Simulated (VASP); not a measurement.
# GaSb3 (Fm-3m) in VASP: a series of runs

Runs on GaSb3. Level: PBE. Tasks: relaxation of cell and atoms, single point.

Everything below comes from runs of VASP 6.6.1. Logs are shortened: lines on timing, memory, paths and dates and some standing lists are left out, and cuts for length are marked.

## (1) The cell of the first run

Symmetry: Fm-3m, No. 225, cubic system. Conventional cell: a = 7.355 Å, b = 7.355 Å, c = 7.355 Å, α = 90.00°, β = 90.00°, γ = 90.00°. Within 4.2 Å of Ga (site symmetry m-3m) lie 14 Sb at 3.18 to 3.68 Å. Within 4.2 Å of Sb (site symmetry m-3m) lie 8 Sb at 3.18 Å and 6 Ga at 3.68 Å. Within 4.2 Å of Sb (site symmetry -43m) lie 4 Ga at 3.18 Å and 10 Sb at 3.18 to 3.68 Å.

## (2) Relaxation of cell and atoms, PBE

INCAR reads:

```
PREC     = Accurate       # precision mode
ENCUT    = 500            # plane-wave cutoff, eV
EDIFF    = 1E-7           # SCF threshold, eV
ISMEAR   = 0              # smearing method
SIGMA    = 0.01           # smearing width, eV
LREAL    = F              # projectors in reciprocal space
LASPH    = T              # aspherical terms in the spheres
NELM     = 120            # most SCF steps
ALGO     = Normal         # electronic algorithm
ISIF     = 3              # what is computed and relaxed
LWAVE    = F              # write WAVECAR
LCHARG   = F              # write CHGCAR
GGA      = PE             # functional
IBRION   = 2              # ionic algorithm
NSW      = 60             # ionic steps
EDIFFG   = -0.02          # ionic threshold
GGA_COMPAT= F            
NELMIN   = 4
```

KPOINTS reads:

```
Automatic mesh
0
Gamma
  4 4 4
```

POSCAR reads:

```
GaSb3
1.0
    0.0000000000      3.6775425934      3.6775425934
    3.6775425934      0.0000000000      3.6775425934
    3.6775425934      3.6775425934      0.0000000000
Ga Sb
1 3
Direct
    0.0000000000      0.0000000000      0.0000000000
    0.5000000000      0.5000000000      0.5000000000
    0.2500000000      0.2500000000      0.2500000000
    0.7500000000      0.7500000000      0.7500000000
```

Potentials or basis: VASP PAW PBE potentials, release 64 (Ga_d, Sb).

Command:

```sh
cat potpaw_PBE.64/Ga_d/POTCAR potpaw_PBE.64/Sb/POTCAR > POTCAR
mpirun -np 1 vasp_std > vasp.out
```

OUTCAR:

```text
PREC = Accurate
   ENCUT = 500
   EDIFF = 1E-7
   ISMEAR = 0
   LREAL = F
   LASPH = T
   NELM = 120
   ISIF = 3
   GGA = PE
   IBRION = 2
   NSW = 60
   EDIFFG = -0.02
   NELMIN = 4

 ion  position               nearest neighbor table
   1  0.000  0.000  0.000-   4 3.18   4 3.18   4 3.18   3 3.18   4 3.18   3 3.18   3 3.18   3 3.18

   2  0.500  0.500  0.500-   3 3.18   3 3.18   3 3.18   3 3.18   4 3.18   4 3.18   4 3.18   4 3.18

   3  0.250  0.250  0.250-   1 3.18   1 3.18   1 3.18   1 3.18   2 3.18   2 3.18   2 3.18   2 3.18
                             4 3.68   4 3.68   4 3.68   4 3.68   4 3.68   4 3.68
   4  0.750  0.750  0.750-   2 3.18   2 3.18   2 3.18   1 3.18   2 3.18   1 3.18   1 3.18   1 3.18
                             3 3.68   3 3.68   3 3.68   3 3.68   3 3.68   3 3.68

  LATTYP: Found a face centered cubic cell.
 ALAT       =     7.3550851868

  Lattice vectors:

 A1 = (   0.0000000000,   3.6775425934,   3.6775425934)
 A2 = (   3.6775425934,   0.0000000000,   3.6775425934)
 A3 = (   3.6775425934,   3.6775425934,   0.0000000000)

Analysis of symmetry for initial positions (statically):
=====================================================================
 Subroutine PRICEL returns:
 Original cell was already a primitive cell.

 Routine SETGRP: Setting up the symmetry group for a
 face centered cubic supercell.

 Subroutine GETGRP returns: Found 48 space group operations
 (whereof 48 operations were pure point group operations)
 out of a pool of 48 trial point group operations.

The static configuration has the point symmetry O_h .

Analysis of symmetry for dynamics (positions and initial velocities):
=====================================================================
 Subroutine PRICEL returns:
 Original cell was already a primitive cell.

 Routine SETGRP: Setting up the symmetry group for a
 face centered cubic supercell.

 Subroutine GETGRP returns: Found 48 space group operations
 (whereof 48 operations were pure point group operations)
 out of a pool of 48 trial point group operations.

The dynamic configuration has the point symmetry O_h .

 Subroutine INISYM returns: Found 48 space group operations
 (whereof 48 operations are pure point group operations),
 and found     1 'primitive' translations

----------------------------------------------------------------------------------------

                                     Primitive cell

  volume of cell :      99.4725

  direct lattice vectors                    reciprocal lattice vectors
     0.000000000  3.677542593  3.677542593    -0.135960356  0.135960356  0.135960356
     3.677542593  0.000000000  3.677542593     0.135960356 -0.135960356  0.135960356
     3.677542593  3.677542593  0.000000000     0.135960356  0.135960356 -0.135960356

  length of vectors
     5.200830612  5.200830612  5.200830612     0.235490244  0.235490244  0.235490244

  position of ions in fractional coordinates (direct lattice)
     0.000000000  0.000000000  0.000000000
     0.500000000  0.500000000  0.500000000
     0.250000000  0.250000000  0.250000000
     0.750000000  0.750000000  0.750000000

  ion indices of the primitive-cell ions
   primitive index   ion index
                 1           1
                 2           2
                 3           3
                 4           4

----------------------------------------------------------------------------------------

 KPOINTS: Automatic mesh

Automatic generation of k-mesh.
 Grid dimensions read from file:
 generate k-points for:    4    4    4

 Generating k-lattice:

  Cartesian coordinates                     Fractional coordinates (reciprocal lattice)
    -0.033990089  0.033990089  0.033990089     0.250000000  0.000000000  0.000000000
     0.033990089 -0.033990089  0.033990089     0.000000000  0.250000000  0.000000000
     0.033990089  0.033990089 -0.033990089     0.000000000  0.000000000  0.250000000

  Length of vectors
     0.058872561  0.058872561  0.058872561

  Shift w.r.t. Gamma in fractional coordinates (k-lattice)
     0.000000000  0.000000000  0.000000000

 Subroutine IBZKPT returns following result:
 ===========================================

 Found      8 irreducible k-points:

 Following reciprocal coordinates:
            Coordinates               Weight
  0.000000  0.000000  0.000000      1.000000
  0.250000  0.000000  0.000000      8.000000
  0.500000  0.000000  0.000000      4.000000
  0.250000  0.250000  0.000000      6.000000
  0.500000  0.250000  0.000000     24.000000
 -0.250000  0.250000  0.000000     12.000000
  0.500000  0.500000  0.000000      3.000000
 -0.250000  0.500000  0.250000      6.000000
   k-points           NKPTS =      8   k-points in BZ     NKDIM =      8   number of bands    NBANDS=     18
   number of dos      NEDOS =    301   number of ions     NIONS =      4
   total plane-waves  NPLWV =  64000
   dimension x,y,z NGX =    40 NGY =   40 NGZ =   40
   dimension x,y,z NGXF=    80 NGYF=   80 NGZF=   80
   ions per type =               1   3
   NGX,Y,Z   is equivalent  to a cutoff of  12.79, 12.79, 12.79 a.u.
   NGXF,Y,Z  is equivalent  to a cutoff of  25.57, 25.57, 25.57 a.u.
 SYSTEM =  unknown system
   PREC   = accura    normal or accurate (medium, high low for compatibility)
   ISTART =      0    job   : 0-new  1-cont  2-samecut
   ICHARG =      2    charge: 1-file 2-atom 10-const
   ISPIN  =      1    spin polarized calculation?
   LNONCOLLINEAR =      F non collinear calculations
   LSORBIT =      F    spin-orbit coupling
   LASPH  =      T    aspherical Exc in radial PAW
   ENCUT  =  500.0 eV  36.75 Ry    6.06 a.u.   9.48  9.48  9.48*2*pi/ulx,y,z
   NELM   =    120;   NELMIN=  4; NELMDL= -5     # of ELM steps
   EDIFF  = 0.1E-06   stopping-criterion for ELM
   LREAL  =      F    real-space projection
   EDIFFG = -.2E-01   stopping-criterion for IOM
   NSW    =     60    number of steps for IOM
   IBRION =      2    ionic relax: 0-MD 1-quasi-New 2-CG
   NFREE  =      1    steps in history (QN), initial steepest desc. (CG)
   ISIF   =      3    stress and relaxation
   ISYM   =      2    0-nonsym 1-usesym 2-fastsym
   POTIM  = 0.5000    time-step for ionic-motion
   TEBEG  =    0.0;   TEEND  =   0.0 temperature during run
   PSTRESS=    0.0 pullay stress
   NELECT =      28.0000    total number of electrons
   NUPDOWN=      -1.0000    fix difference up-down
   EMIN   =  10.00;   EMAX   =-10.00  energy-range for DOS
   EFERMI =   0.00;   METHOD = LEGACY
   ISMEAR =     0;   SIGMA  =   0.01  broadening in eV -4-tet -1-fermi 0-gaus
   EFERMI_NEDOS =   21; number of points for ismear=-14 and -15
   IALGO  =     38    algorithm
   IMIX   =      4    mixing-type and parameters
     AMIX     =   0.40;   BMIX     =  1.00
     AMIX_MAG =   1.60;   BMIX_MAG =  1.00
  volume/ion in A,a.u.               =      24.87       167.82
  Fermi-wavevector in a.u.,A,eV,Ry     =   1.072901  2.027490 15.661902  1.151117
  Thomas-Fermi vector in A             =   2.208685
   LORBIT       =      0    0 simple, 1 ext, 2 COOP (PROOUT), +10 PAW based schemes
   GGA     = PE    functional components
   LHFCALC =     F    Hartree Fock is set to
   AEXX    =    0.0000 exact exchange contribution
   IVDW    =     0    specifies the selected vdW correction
   LEPSILON=     F    determine dielectric tensor
   LRPA    =     F    only Hartree local field effects (RPA)
 conjugate gradient relaxation of ions
 non-spin polarized calculation
 Gauss-broadening in eV      SIGMA  =   0.01
  energy-cutoff  :      500.00
  volume of cell :       99.47
 maximum number of plane-waves:      2565
 NGX is ok and might be reduce to    40

 number of electron      28.0000005 magnetization

 Free energy of the ion-electron system (eV)
  ---------------------------------------------------
  ext. energy  EPLUGINS =         0.00000000
  ---------------------------------------------------
  free energy    TOTEN  =       -14.30383262 eV

  energy without entropy =      -14.30166243  energy(sigma->0) =      -14.30274753

 E-fermi :   8.0256     XC(G=0): -10.3935

 val. band max:        8.0158651839   @ k =   0.5000   0.0000   0.0000
 cond. band min:       8.0275879154   @ k =   0.5000   0.2500   0.0000
 fundamental gap:      0.0117227315
 Fermi energy:         8.0255956148

 k-point     1 :       0.0000    0.0000    0.0000
  band No.  band energies     occupation
      1      -6.8721      2.00000
      2      -6.8721      2.00000
      3      -6.8721      2.00000
      4      -6.8572      2.00000
      5      -6.8572      2.00000
      6      -4.8012      2.00000
[... 10 lines left out ...]
     17       7.2145      2.00000
     18       7.2145      2.00000

 k-point     2 :       0.2500    0.0000    0.0000
  band No.  band energies     occupation
      1      -6.8753      2.00000
      2      -6.8708      2.00000
      3      -6.8708      2.00000
      4      -6.8576      2.00000
      5      -6.8576      2.00000
      6      -4.3046      2.00000
[... 10 lines left out ...]
     17       8.7457      0.00000
     18      10.0669      0.00000

 k-point     3 :       0.5000    0.0000    0.0000
  band No.  band energies     occupation
      1      -6.8789      2.00000
      2      -6.8697      2.00000
      3      -6.8697      2.00000
      4      -6.8578      2.00000
      5      -6.8578      2.00000
      6      -3.1914      2.00000
[... 10 lines left out ...]
     17      10.0928      0.00000
     18      10.9751      0.00000

 k-point     4 :       0.2500    0.2500    0.0000
  band No.  band energies     occupation
      1      -6.8772      2.00000
      2      -6.8695      2.00000
      3      -6.8695      2.00000
      4      -6.8597      2.00000
      5      -6.8567      2.00000
      6      -4.1370      2.00000
[... 10 lines left out ...]
     17       9.3740      0.00000
     18       9.3740      0.00000

 k-point     5 :       0.5000    0.2500    0.0000
  band No.  band energies     occupation
      1      -6.8783      2.00000
      2      -6.8706      2.00000
      3      -6.8681      2.00000
      4      -6.8607      2.00000
      5      -6.8571      2.00000
      6      -3.0539      2.00000
[... 10 lines left out ...]
     17      10.0121      0.00000
     18      10.9511      0.00000

 k-point     6 :      -0.2500    0.2500    0.0000
  band No.  band energies     occupation
      1      -6.8752      2.00000
      2      -6.8728      2.00000
      3      -6.8692      2.00000
      4      -6.8586      2.00000
      5      -6.8582      2.00000
      6      -3.5037      2.00000
[... 10 lines left out ...]
     17       9.5480      0.00000
     18      11.3471      0.00000

 k-point     7 :       0.5000    0.5000    0.0000
  band No.  band energies     occupation
      1      -6.8825      2.00000
      2      -6.8668      2.00000
      3      -6.8668      2.00000
      4      -6.8633      2.00000
      5      -6.8562      2.00000
      6      -2.3786      2.00000
[... 10 lines left out ...]
     17       9.9333      0.00000
     18      10.1134      0.00000

 k-point     8 :      -0.2500    0.5000    0.2500
  band No.  band energies     occupation
      1      -6.8750      2.00000
      2      -6.8750      2.00000
      3      -6.8668      2.00000
      4      -6.8615      2.00000
      5      -6.8574      2.00000
      6      -2.0010      2.00000
[... 10 lines left out ...]
     17      10.2403      0.00000
     18      11.4379      0.00000

------------------------ aborting loop because EDIFF is reached ----------------------------------------

  FORCE on cell =-STRESS in cart. coord.  units (eV):
  Direction    XX          YY          ZZ          XY          YZ          ZX
  --------------------------------------------------------------------------------------
  -------------------------------------------------------------------------------------
  Total       -0.0560369     -0.0560369     -0.0560369      0.0000000     -0.0000000     -0.0000000
  in kB       -0.9025718     -0.9025718     -0.9025718      0.0000000     -0.0000000     -0.0000000
  external PRESSURE =      -0.9025718 kB  Pullay stress =       0.0000000 kB

 VOLUME and BASIS-vectors are now :
 -----------------------------------------------------------------------------
  energy-cutoff  :      500.00
  volume of cell :       99.47
      direct lattice vectors                 reciprocal lattice vectors
     0.000000000  3.677542593  3.677542593    -0.135960356  0.135960356  0.135960356
     3.677542593  0.000000000  3.677542593     0.135960356 -0.135960356  0.135960356
     3.677542593  3.677542593  0.000000000     0.135960356  0.135960356 -0.135960356

 POSITION                                       TOTAL-FORCE (eV/Angst)
 -----------------------------------------------------------------------------------
      0.00000      0.00000      0.00000         0.000000      0.000000      0.000000
      3.67754      3.67754      3.67754         0.000000      0.000000      0.000000
      1.83877      1.83877      1.83877         0.000000      0.000000      0.000000
      5.51631      5.51631      5.51631        -0.000000     -0.000000     -0.000000
 -----------------------------------------------------------------------------------
    total drift:                               -0.000000      0.000000      0.000000

  FREE ENERGIE OF THE ION-ELECTRON SYSTEM (eV)
  ---------------------------------------------------
  free  energy   TOTEN  =       -14.3038326196 eV

  energy  without entropy=      -14.3016624346  energy(sigma->0) =      -14.30274753

 reached required accuracy - stopping structural energy minimisation
```

Run time: 16 s. Hardware: 1 thread of Intel Xeon (Emerald Rapids), shared host; peak memory 0.24 GiB.

What came out:

```
Free energy             : -14.3038 eV
Pressure after relaxing : -0.1 GPa
```

Final structure:
```
Ga Sb
1.0
     0.00000    3.67754    3.67754
     3.67754    0.00000    3.67754
     3.67754    3.67754    0.00000
Ga Sb
1 3
Direct
  0.00000 0.00000 0.00000
  0.50000 0.50000 0.50000
  0.25000 0.25000 0.25000
  0.75000 0.75000 0.75000
```

Caveat: the k points lie up to 0.37 Å⁻¹ apart in the final cell; the relaxation stopped at its first step, so nothing moved; the highest band isn't always empty, so the run may have too few bands; spin-orbit coupling is left out, which moves the levels of the heavy elements.

## (3) Single point, PBE

INCAR reads:

```
  PREC = Accurate
  ENCUT = 500
  EDIFF = 1E-6
  ISMEAR = 0
  SIGMA = 0.01
  LREAL = F
  LASPH = T
  NELM = 120
  ALGO = Normal
  ISIF = 2
  LWAVE = F
  LCHARG = F
  GGA = PE
  NBANDS = 22
  GGA_COMPAT = F
```

KPOINTS reads:

```
regular mesh
0
Gamma
  4 4 4
```

POSCAR is that of step 2.

Potentials or basis: VASP PAW PBE potentials, release 64 (Ga_d, Sb).

Command:

```sh
cat potpaw_PBE.64/Ga_d/POTCAR potpaw_PBE.64/Sb/POTCAR > POTCAR
mpirun -np 1 vasp_std > vasp.out
```

OUTCAR:

```text
PREC = Accurate
   ENCUT = 500
   EDIFF = 1E-6
   ISMEAR = 0
   LREAL = F
   LASPH = T
   NELM = 120
   ISIF = 2
   GGA = PE

 ion  position               nearest neighbor table
   1  0.000  0.000  0.000-   4 3.18   4 3.18   4 3.18   3 3.18   4 3.18   3 3.18   3 3.18   3 3.18

   2  0.500  0.500  0.500-   3 3.18   3 3.18   3 3.18   3 3.18   4 3.18   4 3.18   4 3.18   4 3.18

   3  0.250  0.250  0.250-   1 3.18   1 3.18   1 3.18   1 3.18   2 3.18   2 3.18   2 3.18   2 3.18
[... 384 lines left out ...]
  FORCE on cell =-STRESS in cart. coord.  units (eV):
  Direction    XX          YY          ZZ          XY          YZ          ZX
  --------------------------------------------------------------------------------------
  -------------------------------------------------------------------------------------
  Total       -0.0731010     -0.0731010     -0.0731010     -0.0000000     -0.0000000      0.0000000
  in kB       -1.1774177     -1.1774177     -1.1774177     -0.0000000     -0.0000000      0.0000000
  external PRESSURE =      -1.1774177 kB  Pullay stress =       0.0000000 kB

 VOLUME and BASIS-vectors are now :
 -----------------------------------------------------------------------------
  energy-cutoff  :      500.00
  volume of cell :       99.47
      direct lattice vectors                 reciprocal lattice vectors
     0.000000000  3.677542593  3.677542593    -0.135960356  0.135960356  0.135960356
     3.677542593  0.000000000  3.677542593     0.135960356 -0.135960356  0.135960356
     3.677542593  3.677542593  0.000000000     0.135960356  0.135960356 -0.135960356

 POSITION                                       TOTAL-FORCE (eV/Angst)
 -----------------------------------------------------------------------------------
      0.00000      0.00000      0.00000        -0.000000     -0.000000     -0.000000
      3.67754      3.67754      3.67754        -0.000000     -0.000000     -0.000000
      1.83877      1.83877      1.83877         0.000000     -0.000000     -0.000000
      5.51631      5.51631      5.51631        -0.000000      0.000000      0.000000
 -----------------------------------------------------------------------------------
    total drift:                               -0.000000      0.000000      0.000000

  FREE ENERGIE OF THE ION-ELECTRON SYSTEM (eV)
  ---------------------------------------------------
  free  energy   TOTEN  =       -14.3038333647 eV

  energy  without entropy=      -14.3016635330  energy(sigma->0) =      -14.30274845
```

stdout:

```text
POSCAR found type information on POSCAR GaSb
 POSCAR found :  2 types and       4 ions
 scaLAPACK will be used
 LDA part: xc-table for (Slater+PW92), standard interpolation
 POSCAR, INCAR and KPOINTS ok, starting setup
 FFT: planning ... GRIDC
 FFT: planning ... GRID_SOFT
 FFT: planning ... GRID
 WAVECAR not read
 entering main loop
```

Wall time 7.6 s (1 thread of Intel Xeon 8481C, shared host); peak memory 0.24 GiB.

What came out:

```yaml
Free_energy: -14.3038 eV
Pressure: -0.1 GPa
Band_gap_on_the_k_mesh: zero (bands 14 and 15 overlap by 4.00 eV)
```

Levels at points of the mesh, in eV from the Fermi level:
| k point | band 11 | band 12 | band 13 | band 14 | band 15 | band 16 | band 17 | band 18 |
| --- | --- | --- | --- | --- | --- | --- | --- | --- |
| (0.00, 0.00, 0.00) | -2.76 | -2.76 | -2.57 | -2.57 | -2.57 | -0.81 | -0.81 | -0.81 |
| (0.50, 0.00, 0.00) | -3.77 | -2.80 | -2.80 | -0.35 | -0.01 | 2.07 | 2.07 | 2.95 |
| (0.50, 0.50, 0.00) | -5.46 | 0.71 | 1.04 | 1.04 | 1.06 | 1.91 | 1.91 | 2.09 |

Caveat: the k points lie up to 0.37 Å⁻¹ apart, too coarse for converged energies and pressures of a metal; spin-orbit coupling is left out, which moves the levels of the heavy elements.

A closer look at the VASP input:

The output of one of the VASP runs behind these results (GaSb3, PBE, 4×4×4 mesh) holds a warning:

```
Your highest band is occupied at some k-points! Unless you are
performing a calculation for an insulator or semiconductor, without
unoccupied bands, you have included TOO FEW BANDS!! Please increase
the parameter NBANDS in file INCAR to ensure that the highest band
is unoccupied at all k-points. It is always recommended to include
a few unoccupied bands to accelerate the convergence of
molecular-dynamics runs (even for insulators or semiconductors),
since the presence of unoccupied bands improves wavefunction
prediction and helps to suppress 'band-crossings'.
```

With 18 bands the highest one wasn't always empty. A run without an empty band can't tell whether further states should be occupied, and if they should, its results are off.

The run was repeated with this line in the INCAR, all else as before:

```
NBANDS = 26
```

The warning no longer appears.

|  | first run | second run |
| --- | --- | --- |
| energy per atom, σ → 0 (eV) | -3.5757 | -3.5757 |
| relaxed volume per atom (Å³) | 24.87 | 24.87 |

Here the values hardly move, which could only be known by checking.

Both runs used VASP 6.6.1, the later one in a build with local bug fixes. The second took 14 s on one core of an Intel Xeon 6975P-C, on a shared host.
